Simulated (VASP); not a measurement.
# Si: G0W0 quasiparticle levels with LDA

Si:

```
Si
1.0
     3.83132    0.00000    0.00000
    -1.91566    3.31802    0.00000
     0.00000    0.00000    6.33262
Si
4
Direct
  0.66667 0.33333 0.93699
  0.33333 0.66667 0.43699
  0.66667 0.33333 0.56301
  0.33333 0.66667 0.06301
```

This isn't the form of Si at room conditions, which is diamond.

```
Program                         : VASP 6.6.1
Task                            : G0W0 quasiparticle levels
Functional                      : LDA
Potentials or basis             : VASP PAW LDA potentials, release 64 (Si_GW)
Cutoff                          : 500 eV
k mesh                          : 4 × 4 × 2
Occupations                     : gaussian, width 0.01 eV
Spin                            : no spin polarisation
GW scheme                       : G0W0
GW iterations                   : 1
Cutoff of the response function : 150
Frequency points                : 50
Empty bands                     : 335
Further INCAR settings          : ALGO = EVGW0; EDIFF = 1e-08; NBANDS = 343
```

The band gap on the k mesh, mean-field level is 0.29 eV, indirect (least direct gap 0.91 eV). The quasiparticle gap is 0.85 eV. The least direct quasiparticle gap is 1.56 eV.

Mean-field levels at points of the mesh, in eV from the valence-band top:
```csv
k point,band 6,band 7,band 8,band 9,band 10,band 11
"(0.00, 0.00, 0.00)",-0.36,0.00,0.00,0.91,1.95,1.95
"(0.50, 0.00, 0.00)",-3.06,-3.03,-1.44,0.29,2.25,2.88
"(0.00, 0.00, 0.50)",-0.93,-0.93,-0.93,1.69,1.69,2.93
"(0.50, 0.00, 0.50)",-2.47,-2.43,-2.43,0.79,0.79,1.58
```

Run time: 2.6 min on 4 MPI ranks on Intel(R) Xeon(R) Platinum 8259CL CPU @ 2.50GHz (Skylake/Cascade Lake), with other jobs on the host, peak memory 1 GiB a rank.

Caveat: the k mesh is coarse (spacing up to 0.50 Å⁻¹), so the values aren't converged; screening cutoff and mesh are small and nothing is extrapolated, so the quasiparticle values aren't converged. A k mesh can miss the band edges.

Checking the settings:

The output of the VASP run above holds a warning:

```
Automatic setting of frequency mesh for GW failed. Frequency mesh
properly not suitable for determining QP energies. Consider
increasing number of kpoints.
```

The frequency grid, with NOMEGA = 50 and OMEGAMAX left to VASP, is too coarse for a Kohn–Sham gap of 0.30 eV. The warning speaks of k-points, but it appears when OMEGAMAX/NOMEGA is more than about half the Kohn–Sham gap, and a denser frequency grid ends it on the same k mesh.

The run was repeated with these lines in the INCAR, all else as before:

```
NOMEGA = 224
OMEGAMAX = 30
```

The warning no longer appears. A third run, with NOMEGA = 336, tests whether that is enough.

|  | first run | second run | third run |
| --- | --- | --- | --- |
| quasiparticle gap (eV) | 0.85 | 0.84 | 0.85 |
| least direct quasiparticle gap (eV) | 1.56 | 1.55 | 1.55 |

Here the coarse grid did little harm: the three values of the gap lie within 0.01 eV, and those of the direct gap within 0.01 eV. That could only be known by checking. The k mesh, the bands and the response cutoff are unchanged, so this says nothing about their convergence.

All runs used VASP 6.6.1, the later ones in a build with local bug fixes that don't change this comparison. The second took 8.4 min on one core of an Intel Xeon 6975P-C, on a shared host.

The run was launched with:

```sh
cat potpaw_LDA.64/Si_GW/POTCAR > POTCAR
cp INCAR.step1 INCAR
mpirun -np 4 vasp_std > vasp.out
cp INCAR.step2 INCAR
mpirun -np 4 vasp_std > vasp.out
cp INCAR.step3 INCAR
mpirun -np 4 vasp_std > vasp.out
```
